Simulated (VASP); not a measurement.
# Electronic screening in Si, part 3 of 6

Aim: the electronic dielectric tensor of Si by several methods and functionals. The cell has space group Fd-3m, a computed entry that need not be the common form of this compound. The start is a computed cell from the Materials Project.

VASP 6.6.1, plane waves and PAW; the level of theory is named at each step.

So far, mean electronic dielectric tensor with local fields: step 3 (DFPT at PBE) 13.6.

## 4. Finite field at PBE

Level of this step: PBE; plane waves and PAW (Si) (VASP).

Perturbation theory isn't at hand for every functional, but a small finite field (LCALCEPS) is; this run is at PBE.

Contents of INCAR:

```
SYSTEM = Si
PREC = Accurate
ENCUT = 400
EDIFF = 1E-08
NELM = 100
ISMEAR = 0
SIGMA = 0.01
LREAL = .FALSE.
ALGO = Normal
GGA = PE
NBANDS = 10
LWAVE = .FALSE.
LCHARG = .FALSE.
KPAR = 2
LCALCEPS = .TRUE.
EFIELD_PEAD = 0.005 0.005 0.005
```

Contents of POSCAR:

```
Si
1.0
    0.0000000000      2.7218511865      2.7218511865
    2.7218511865      0.0000000000      2.7218511865
    2.7218511865      2.7218511865      0.0000000000
Si
2
Direct
    0.5000000000      0.5000000000      0.5000000000
    0.7500000000      0.7500000000      0.7500000000
```

Contents of KPOINTS:

```
Automatic mesh
0
Gamma
9 9 9
0 0 0
```

The projector-augmented-wave data sets are Si (PBE family, release 64).

Launch:

```
> mpirun -np 2 vasp_std
```

The program printed:

```text
[... set-up lines as in an earlier step ...]
 entering main loop
       N       E                     dE             d eps       ncg     rms          rms(c)
[... 13 cycles as in an earlier step ...]
 -----------------------------------------------------------------------------
|                                                                             |
|           W    W    AA    RRRRR   N    N  II  N    N   GGGG   !!!           |
|           W    W   A  A   R    R  NN   N  II  NN   N  G    G  !!!           |
|           W    W  A    A  R    R  N N  N  II  N N  N  G       !!!           |
|           W WW W  AAAAAA  RRRRR   N  N N  II  N  N N  G  GGG   !            |
|           WW  WW  A    A  R   R   N   NN  II  N   NN  G    G                |
|           W    W  A    A  R    R  N    N  II  N    N   GGGG   !!!           |
|                                                                             |
|     One or more components of EFIELD_PEAD are too large for comfort. In     |
|     all probability, you are too near to the onset of Zener tunneling.      |
|                                                                             |
|          e |E dot A_1| =  0.00000 > 1/10, E_g/N_1 =  0.00664                |
|          e |E dot A_2| =  0.01361 > 1/10, E_g/N_2 =  0.00664                |
|          e |E dot A_3| =  0.01361 > 1/10, E_g/N_3 =  0.00664                |
|                                                                             |
|     Possible SOLUTIONS:                                                     |
|      ) Choose a smaller electric field.                                     |
|      ) Use a less dense grid of k-points.                                   |
|                                                                             |
 -----------------------------------------------------------------------------

       N       E                     dE             d eps       ncg     rms          rms(c)
SDA:   1    -0.108458778762E+02   -0.10846E+02   -0.86877E-11  2050   0.217E-10   0.000E+00
DMP:   2    -0.108458778825E+02   -0.62099E-08   -0.61566E-10  2050   0.151E-09   0.743E-11
 final diagonalization occupied
 p_tot=( -0.163E+02 -0.163E+02 -0.163E+02 )
       N       E                     dE             d eps       ncg     rms          rms(c)
 p_tot=( -0.163E+02 -0.163E+02 -0.163E+02 )
dp_tot=(  0.000E+00  0.000E+00  0.000E+00 )  diag[e(oo)]=(  1.00000    ---      ---   )
SDA:   1    -0.108458778825E+02   -0.62660E-08   -0.13254E-04  2050   0.331E-04   0.000E+00
 p_tot=( -0.163E+02 -0.163E+02 -0.163E+02 )
dp_tot=(  0.265E-02  0.170E-05  0.170E-05 )  diag[e(oo)]=(  3.37871    ---      ---   )
DMP:   2    -0.108458891350E+02   -0.11253E-04   -0.11735E-04  2050   0.173E-04   0.231E-04
 p_tot=( -0.163E+02 -0.163E+02 -0.163E+02 )
dp_tot=(  0.588E-02  0.381E-05  0.381E-05 )  diag[e(oo)]=(  6.27439    ---      ---   )
DMP:   3    -0.108458983792E+02   -0.92442E-05   -0.68116E-05  2050   0.826E-05   0.169E-04
 p_tot=( -0.163E+02 -0.163E+02 -0.163E+02 )
dp_tot=(  0.852E-02  0.559E-05  0.559E-05 )  diag[e(oo)]=(  8.64913    ---      ---   )
DMP:   4    -0.108459037722E+02   -0.53930E-05   -0.40351E-05  2050   0.493E-05   0.994E-05
 p_tot=( -0.163E+02 -0.163E+02 -0.163E+02 )
dp_tot=(  0.103E-01  0.681E-05  0.681E-05 )  diag[e(oo)]=( 10.23247    ---      ---   )
DMP:   5    -0.108459070466E+02   -0.32744E-05   -0.23835E-05  2050   0.269E-05   0.629E-05
 p_tot=( -0.163E+02 -0.163E+02 -0.163E+02 )
dp_tot=(  0.113E-01  0.758E-05  0.758E-05 )  diag[e(oo)]=( 11.18338    ---      ---   )
DMP:   6    -0.108459089432E+02   -0.18966E-05   -0.12145E-05  2050   0.121E-05   0.352E-05
 p_tot=( -0.163E+02 -0.163E+02 -0.163E+02 )
dp_tot=(  0.120E-01  0.805E-05  0.805E-05 )  diag[e(oo)]=( 11.76115    ---      ---   )
DMP:   7    -0.108459098782E+02   -0.93503E-06   -0.55229E-06  2050   0.529E-06   0.164E-05
 p_tot=( -0.163E+02 -0.163E+02 -0.163E+02 )
dp_tot=(  0.124E-01  0.838E-05  0.838E-05 )  diag[e(oo)]=( 12.15043    ---      ---   )
DMP:   8    -0.108459102948E+02   -0.41664E-06   -0.24683E-06  2050   0.252E-06   0.702E-06
 p_tot=( -0.163E+02 -0.163E+02 -0.163E+02 )
dp_tot=(  0.127E-01  0.862E-05  0.862E-05 )  diag[e(oo)]=( 12.43328    ---      ---   )
DMP:   9    -0.108459104778E+02   -0.18300E-06   -0.10918E-06  2050   0.118E-06   0.298E-06
 p_tot=( -0.163E+02 -0.163E+02 -0.163E+02 )
dp_tot=(  0.130E-01  0.881E-05  0.881E-05 )  diag[e(oo)]=( 12.63179    ---      ---   )
DMP:  10    -0.108459105564E+02   -0.78551E-07   -0.47348E-07  2050   0.561E-07   0.120E-06
 p_tot=( -0.163E+02 -0.163E+02 -0.163E+02 )
dp_tot=(  0.131E-01  0.894E-05  0.894E-05 )  diag[e(oo)]=( 12.75352    ---      ---   )
DMP:  11    -0.108459105899E+02   -0.33545E-07   -0.22987E-07  2050   0.317E-07   0.495E-07
 p_tot=( -0.163E+02 -0.163E+02 -0.163E+02 )
dp_tot=(  0.132E-01  0.902E-05  0.902E-05 )  diag[e(oo)]=( 12.81250    ---      ---   )
DMP:  12    -0.108459106068E+02   -0.16915E-07   -0.13377E-07  2050   0.193E-07   0.272E-07
 p_tot=( -0.163E+02 -0.163E+02 -0.163E+02 )
dp_tot=(  0.132E-01  0.906E-05  0.906E-05 )  diag[e(oo)]=( 12.82935    ---      ---   )
DMP:  13    -0.108459106170E+02   -0.10150E-07   -0.77246E-08  2050   0.103E-07   0.174E-07
 p_tot=( -0.163E+02 -0.163E+02 -0.163E+02 )
dp_tot=(  0.132E-01  0.909E-05  0.909E-05 )  diag[e(oo)]=( 12.82399    ---      ---   )
DMP:  14    -0.108459106228E+02   -0.58493E-08   -0.40356E-08  2050   0.502E-08   0.976E-08
 final diagonalization full
 p_tot=( -0.163E+02 -0.163E+02 -0.163E+02 )
dp_tot=(  0.132E-01  0.909E-05  0.909E-05 )  diag[e(oo)]=( 12.81050    ---      ---   )
 -----------------------------------------------------------------------------
|                                                                             |
|           W    W    AA    RRRRR   N    N  II  N    N   GGGG   !!!           |
|           W    W   A  A   R    R  NN   N  II  NN   N  G    G  !!!           |
|           W    W  A    A  R    R  N N  N  II  N N  N  G       !!!           |
|           W WW W  AAAAAA  RRRRR   N  N N  II  N  N N  G  GGG   !            |
|           WW  WW  A    A  R   R   N   NN  II  N   NN  G    G                |
|           W    W  A    A  R    R  N    N  II  N    N   GGGG   !!!           |
|                                                                             |
|     One or more components of EFIELD_PEAD are too large for comfort. In     |
|     all probability, you are too near to the onset of Zener tunneling.      |
|                                                                             |
|          e |E dot A_1| =  0.01361 > 1/10, E_g/N_1 =  0.00664                |
|          e |E dot A_2| =  0.00000 > 1/10, E_g/N_2 =  0.00664                |
[...]
DMP:   3    -0.108458983791E+02   -0.92439E-05   -0.68116E-05  2050   0.826E-05   0.169E-04
 p_tot=( -0.163E+02 -0.163E+02 -0.163E+02 )
dp_tot=(  0.558E-05  0.852E-02  0.558E-05 )  diag[e(oo)]=(    ---    8.64913    ---   )
DMP:   4    -0.108459037720E+02   -0.53930E-05   -0.40351E-05  2050   0.493E-05   0.994E-05
 p_tot=( -0.163E+02 -0.163E+02 -0.163E+02 )
dp_tot=(  0.681E-05  0.103E-01  0.681E-05 )  diag[e(oo)]=(    ---   10.23247    ---   )
DMP:   5    -0.108459070466E+02   -0.32745E-05   -0.23835E-05  2050   0.269E-05   0.629E-05
 p_tot=( -0.163E+02 -0.163E+02 -0.163E+02 )
dp_tot=(  0.758E-05  0.113E-01  0.758E-05 )  diag[e(oo)]=(    ---   11.18338    ---   )
DMP:   6    -0.108459089432E+02   -0.18967E-05   -0.12145E-05  2050   0.121E-05   0.352E-05
 p_tot=( -0.163E+02 -0.163E+02 -0.163E+02 )
dp_tot=(  0.805E-05  0.120E-01  0.805E-05 )  diag[e(oo)]=(    ---   11.76115    ---   )
DMP:   7    -0.108459098783E+02   -0.93505E-06   -0.55229E-06  2050   0.529E-06   0.164E-05
 p_tot=( -0.163E+02 -0.163E+02 -0.163E+02 )
dp_tot=(  0.838E-05  0.124E-01  0.838E-05 )  diag[e(oo)]=(    ---   12.15043    ---   )
DMP:   8    -0.108459102949E+02   -0.41659E-06   -0.24683E-06  2050   0.252E-06   0.702E-06
 p_tot=( -0.163E+02 -0.163E+02 -0.163E+02 )
dp_tot=(  0.862E-05  0.127E-01  0.862E-05 )  diag[e(oo)]=(    ---   12.43328    ---   )
DMP:   9    -0.108459104778E+02   -0.18296E-06   -0.10918E-06  2050   0.118E-06   0.298E-06
 p_tot=( -0.163E+02 -0.163E+02 -0.163E+02 )
dp_tot=(  0.881E-05  0.130E-01  0.881E-05 )  diag[e(oo)]=(    ---   12.63179    ---   )
DMP:  10    -0.108459105564E+02   -0.78562E-07   -0.47348E-07  2050   0.561E-07   0.120E-06
 p_tot=( -0.163E+02 -0.163E+02 -0.163E+02 )
dp_tot=(  0.894E-05  0.131E-01  0.894E-05 )  diag[e(oo)]=(    ---   12.75352    ---   )
DMP:  11    -0.108459105899E+02   -0.33536E-07   -0.22987E-07  2050   0.317E-07   0.495E-07
 p_tot=( -0.163E+02 -0.163E+02 -0.163E+02 )
dp_tot=(  0.902E-05  0.132E-01  0.902E-05 )  diag[e(oo)]=(    ---   12.81250    ---   )
DMP:  12    -0.108459106069E+02   -0.16933E-07   -0.13377E-07  2050   0.193E-07   0.272E-07
 p_tot=( -0.163E+02 -0.163E+02 -0.163E+02 )
dp_tot=(  0.906E-05  0.132E-01  0.906E-05 )  diag[e(oo)]=(    ---   12.82935    ---   )
DMP:  13    -0.108459106170E+02   -0.10164E-07   -0.77246E-08  2050   0.103E-07   0.174E-07
 p_tot=( -0.163E+02 -0.163E+02 -0.163E+02 )
dp_tot=(  0.909E-05  0.132E-01  0.909E-05 )  diag[e(oo)]=(    ---   12.82399    ---   )
DMP:  14    -0.108459106228E+02   -0.58255E-08   -0.40356E-08  2050   0.502E-08   0.976E-08
 final diagonalization full
 p_tot=( -0.163E+02 -0.163E+02 -0.163E+02 )
dp_tot=(  0.909E-05  0.132E-01  0.909E-05 )  diag[e(oo)]=(    ---   12.81050    ---   )
 -----------------------------------------------------------------------------
|                                                                             |
|           W    W    AA    RRRRR   N    N  II  N    N   GGGG   !!!           |
|           W    W   A  A   R    R  NN   N  II  NN   N  G    G  !!!           |
|           W    W  A    A  R    R  N N  N  II  N N  N  G       !!!           |
|           W WW W  AAAAAA  RRRRR   N  N N  II  N  N N  G  GGG   !            |
|           WW  WW  A    A  R   R   N   NN  II  N   NN  G    G                |
|           W    W  A    A  R    R  N    N  II  N    N   GGGG   !!!           |
|                                                                             |
|     One or more components of EFIELD_PEAD are too large for comfort. In     |
|     all probability, you are too near to the onset of Zener tunneling.      |
|                                                                             |
|          e |E dot A_1| =  0.01361 > 1/10, E_g/N_1 =  0.00664                |
|          e |E dot A_2| =  0.01361 > 1/10, E_g/N_2 =  0.00664                |
|          e |E dot A_3| =  0.00000 > 1/10, E_g/N_3 =  0.00664                |
|                                                                             |
|     Possible SOLUTIONS:                                                     |
|      ) Choose a smaller electric field.                                     |
|      ) Use a less dense grid of k-points.                                   |
|                                                                             |
 -----------------------------------------------------------------------------

       N       E                     dE             d eps       ncg     rms          rms(c)
SDA:   1    -0.108458778839E+02    0.32733E-04   -0.95953E-12  2050   0.240E-11   0.000E+00
DMP:   2    -0.108458778839E+02    0.70486E-11   -0.67142E-12  2050   0.108E-11   0.157E-11
 final diagonalization occupied
 p_tot=( -0.163E+02 -0.163E+02 -0.163E+02 )
       N       E                     dE             d eps       ncg     rms          rms(c)
 p_tot=( -0.163E+02 -0.163E+02 -0.163E+02 )
dp_tot=(  0.000E+00  0.000E+00  0.000E+00 )  diag[e(oo)]=(    ---      ---    1.00000 )
SDA:   1    -0.108458778839E+02    0.78444E-11   -0.13254E-04  2050   0.331E-04   0.000E+00
 p_tot=( -0.163E+02 -0.163E+02 -0.163E+02 )
dp_tot=(  0.170E-05  0.170E-05  0.265E-02 )  diag[e(oo)]=(    ---      ---    3.37871 )
DMP:   2    -0.108458891352E+02   -0.11251E-04   -0.11735E-04  2050   0.173E-04   0.231E-04
 p_tot=( -0.163E+02 -0.163E+02 -0.163E+02 )
dp_tot=(  0.381E-05  0.381E-05  0.588E-02 )  diag[e(oo)]=(    ---      ---    6.27438 )
DMP:   3    -0.108458983791E+02   -0.92439E-05   -0.68116E-05  2050   0.826E-05   0.169E-04
 p_tot=( -0.163E+02 -0.163E+02 -0.163E+02 )
dp_tot=(  0.558E-05  0.558E-05  0.852E-02 )  diag[e(oo)]=(    ---      ---    8.64913 )
DMP:   4    -0.108459037720E+02   -0.53930E-05   -0.40351E-05  2050   0.493E-05   0.994E-05
 p_tot=( -0.163E+02 -0.163E+02 -0.163E+02 )
dp_tot=(  0.681E-05  0.681E-05  0.103E-01 )  diag[e(oo)]=(    ---      ---   10.23247 )
DMP:   5    -0.108459070466E+02   -0.32745E-05   -0.23835E-05  2050   0.269E-05   0.629E-05
 p_tot=( -0.163E+02 -0.163E+02 -0.163E+02 )
dp_tot=(  0.758E-05  0.758E-05  0.113E-01 )  diag[e(oo)]=(    ---      ---   11.18338 )
DMP:   6    -0.108459089432E+02   -0.18966E-05   -0.12145E-05  2050   0.121E-05   0.352E-05
 p_tot=( -0.163E+02 -0.163E+02 -0.163E+02 )
dp_tot=(  0.805E-05  0.805E-05  0.120E-01 )  diag[e(oo)]=(    ---      ---   11.76115 )
DMP:   7    -0.108459098783E+02   -0.93505E-06   -0.55229E-06  2050   0.529E-06   0.164E-05
 p_tot=( -0.163E+02 -0.163E+02 -0.163E+02 )
dp_tot=(  0.838E-05  0.838E-05  0.124E-01 )  diag[e(oo)]=(    ---      ---   12.15043 )
DMP:   8    -0.108459102948E+02   -0.41660E-06   -0.24683E-06  2050   0.252E-06   0.702E-06
 p_tot=( -0.163E+02 -0.163E+02 -0.163E+02 )
dp_tot=(  0.862E-05  0.862E-05  0.127E-01 )  diag[e(oo)]=(    ---      ---   12.43328 )
DMP:   9    -0.108459104778E+02   -0.18298E-06   -0.10918E-06  2050   0.118E-06   0.298E-06
 p_tot=( -0.163E+02 -0.163E+02 -0.163E+02 )
dp_tot=(  0.881E-05  0.881E-05  0.130E-01 )  diag[e(oo)]=(    ---      ---   12.63179 )
DMP:  10    -0.108459105564E+02   -0.78553E-07   -0.47348E-07  2050   0.561E-07   0.120E-06
 p_tot=( -0.163E+02 -0.163E+02 -0.163E+02 )
dp_tot=(  0.894E-05  0.894E-05  0.131E-01 )  diag[e(oo)]=(    ---      ---   12.75352 )
DMP:  11    -0.108459105899E+02   -0.33547E-07   -0.22987E-07  2050   0.317E-07   0.495E-07
 p_tot=( -0.163E+02 -0.163E+02 -0.163E+02 )
dp_tot=(  0.902E-05  0.902E-05  0.132E-01 )  diag[e(oo)]=(    ---      ---   12.81250 )
DMP:  12    -0.108459106069E+02   -0.16936E-07   -0.13377E-07  2050   0.193E-07   0.272E-07
 p_tot=( -0.163E+02 -0.163E+02 -0.163E+02 )
dp_tot=(  0.906E-05  0.906E-05  0.132E-01 )  diag[e(oo)]=(    ---      ---   12.82935 )
DMP:  13    -0.108459106170E+02   -0.10159E-07   -0.77246E-08  2050   0.103E-07   0.174E-07
 p_tot=( -0.163E+02 -0.163E+02 -0.163E+02 )
dp_tot=(  0.909E-05  0.909E-05  0.132E-01 )  diag[e(oo)]=(    ---      ---   12.82399 )
DMP:  14    -0.108459106228E+02   -0.58238E-08   -0.40356E-08  2050   0.502E-08   0.976E-08
 final diagonalization full
 p_tot=( -0.163E+02 -0.163E+02 -0.163E+02 )
dp_tot=(  0.909E-05  0.909E-05  0.132E-01 )  diag[e(oo)]=(    ---      ---   12.81050 )
   1 F= -.10845911E+02 E0= -.10845911E+02  d E =-.119837E-26
```

It took 10 min on 2 MPI ranks of Intel Xeon 6975P-C (Granite Rapids), shared host; peak memory 0.7 GiB.

Parts of OUTCAR (step 4):

```text
 Found     35 irreducible k-points:

   NELECT =       8.0000    total number of electrons

            Ionic dipole moment: p[ion]=(   -16.33111   -16.33111   -16.33111 ) |e| Angst

 Total electronic dipole moment: p[elc]=(     0.00001     0.00001     0.01316 ) |e| Angst

 MACROSCOPIC STATIC DIELECTRIC TENSOR (including local field effects)
 ------------------------------------------------------
          12.810501     0.000000     0.000000
           0.000000    12.810501    -0.000000
          -0.000000    -0.000000    12.810501
 ------------------------------------------------------

 PIEZOELECTRIC TENSOR (including local field effects) (C/m^2)
          XX          YY          ZZ          XY          YZ          ZX
  --------------------------------------------------------------------------------
  x     0.00000     0.00000     0.00000     0.00000     0.00000     0.00000
  y     0.00000    -0.00000     0.00000     0.00000     0.00000    -0.00000
  z    -0.00000    -0.00000    -0.00000    -0.00000     0.00000     0.00000

 BORN EFFECTIVE CHARGES (including local field effects) (in |e|, cummulative output)
 ---------------------------------------------------------------------------------
 ion    1
    1     0.00000     0.00000     0.00000
    2     0.00000     0.00000     0.00000
    3    -0.00000     0.00000     0.00000
 ion    2
    1    -0.00000     0.00000    -0.00000
    2    -0.00000    -0.00000    -0.00000
    3     0.00000    -0.00000    -0.00000

  Total        0.3146331      0.3146331      0.3146331      0.0000000      0.0000000      0.0000000
  in kB       12.4994796     12.4994796     12.4994796      0.0000000      0.0000000      0.0000000
  external PRESSURE =      12.4994796 kB  Pullay stress =       0.0000000 kB

[... 11 parts as in an earlier step ...]
```

The log warns that the applied field is near the limit of Zener tunnelling for this mesh, so the response is less certain.

Electronic dielectric tensor with local fields:

```
12.81  0.00  0.00
 0.00 12.81  0.00
 0.00  0.00 12.81
```

The Born effective charge vanishes on all sites.

The mean electronic (clamped-ion) dielectric constant is 12.8, -5.8 % against the run before.

## Rerun: the field's strength, and how tightly its response was converged

The log of the dielectric run in step 4 has this warning:

```text
 -----------------------------------------------------------------------------
|                                                                             |
|           W    W    AA    RRRRR   N    N  II  N    N   GGGG   !!!           |
|           W    W   A  A   R    R  NN   N  II  NN   N  G    G  !!!           |
|           W    W  A    A  R    R  N N  N  II  N N  N  G       !!!           |
|           W WW W  AAAAAA  RRRRR   N  N N  II  N  N N  G  GGG   !            |
|           WW  WW  A    A  R   R   N   NN  II  N   NN  G    G                |
|           W    W  A    A  R    R  N    N  II  N    N   GGGG   !!!           |
|                                                                             |
|     One or more components of EFIELD_PEAD are too large for comfort. In     |
|     all probability, you are too near to the onset of Zener tunneling.      |
|                                                                             |
|          e |E dot A_1| =  0.00000 > 1/10, E_g/N_1 =  0.00664                |
|          e |E dot A_2| =  0.01361 > 1/10, E_g/N_2 =  0.00664                |
|          e |E dot A_3| =  0.01361 > 1/10, E_g/N_3 =  0.00664                |
|                                                                             |
|     Possible SOLUTIONS:                                                     |
|      ) Choose a smaller electric field.                                     |
|      ) Use a less dense grid of k-points.                                   |
|                                                                             |
 -----------------------------------------------------------------------------
```

A finite field only has a stable state while its potential drop over the cells that the k mesh samples stays well below the gap. This field is past VASP's margin for that.

The rerun applies a weaker field. A weak field changes the energy so little that EDIFF has to be far tighter too. Changes to INCAR:

```diff
-EDIFF = 1E-08
+EDIFF = 1E-11
-NELM = 100
+NELM = 500
-EFIELD_PEAD = 0.005 0.005 0.005
+EFIELD_PEAD = 0.001 0.001 0.001
```

The runs of the test:

| run | field (eV/Å) | ε∞ xx | wall time |
| --- | --- | --- | --- |
| first run | 0.005 | 12.811 | 10 min |
| tighter thresholds | 0.005 | 12.754 | 17 min |
| test | 0.002 | 12.754 | 12 min |
| rerun | 0.001 | 12.761 | 10 min |

The last step of the series changes these results by at most 0.007 in ε∞, which is about how well the rerun is converged in this setting. The warning on the field is gone from the rerun's log. The first run was on 2 MPI ranks of Intel Xeon 6975P-C (Granite Rapids), shared host. The new runs used another build of VASP 6.6.1, on 4 MPI ranks of AMD EPYC (Zen 3) in a virtual machine, shared host.

ε∞ xx goes from 12.811 to 12.761 (-0.4 %). The second row already has most of that change, so it comes mainly from how the first run was converged. The other numbers above are still those of the first settings.

(Continued in part 4 of 6.)

[Lines on the potential files, build, host, timing and source positions are cut from VASP's logs without a mark.]

[Logs are printed without paths, hosts, clocks, repeated set-up lines and the standing remarks that a program may print on its own settings, such as how far it seeks lower states.]

[Hosts, paths, dates, database ids (printed as entryN), source tags and the programs' standing remarks are cut or masked in the printed files.]
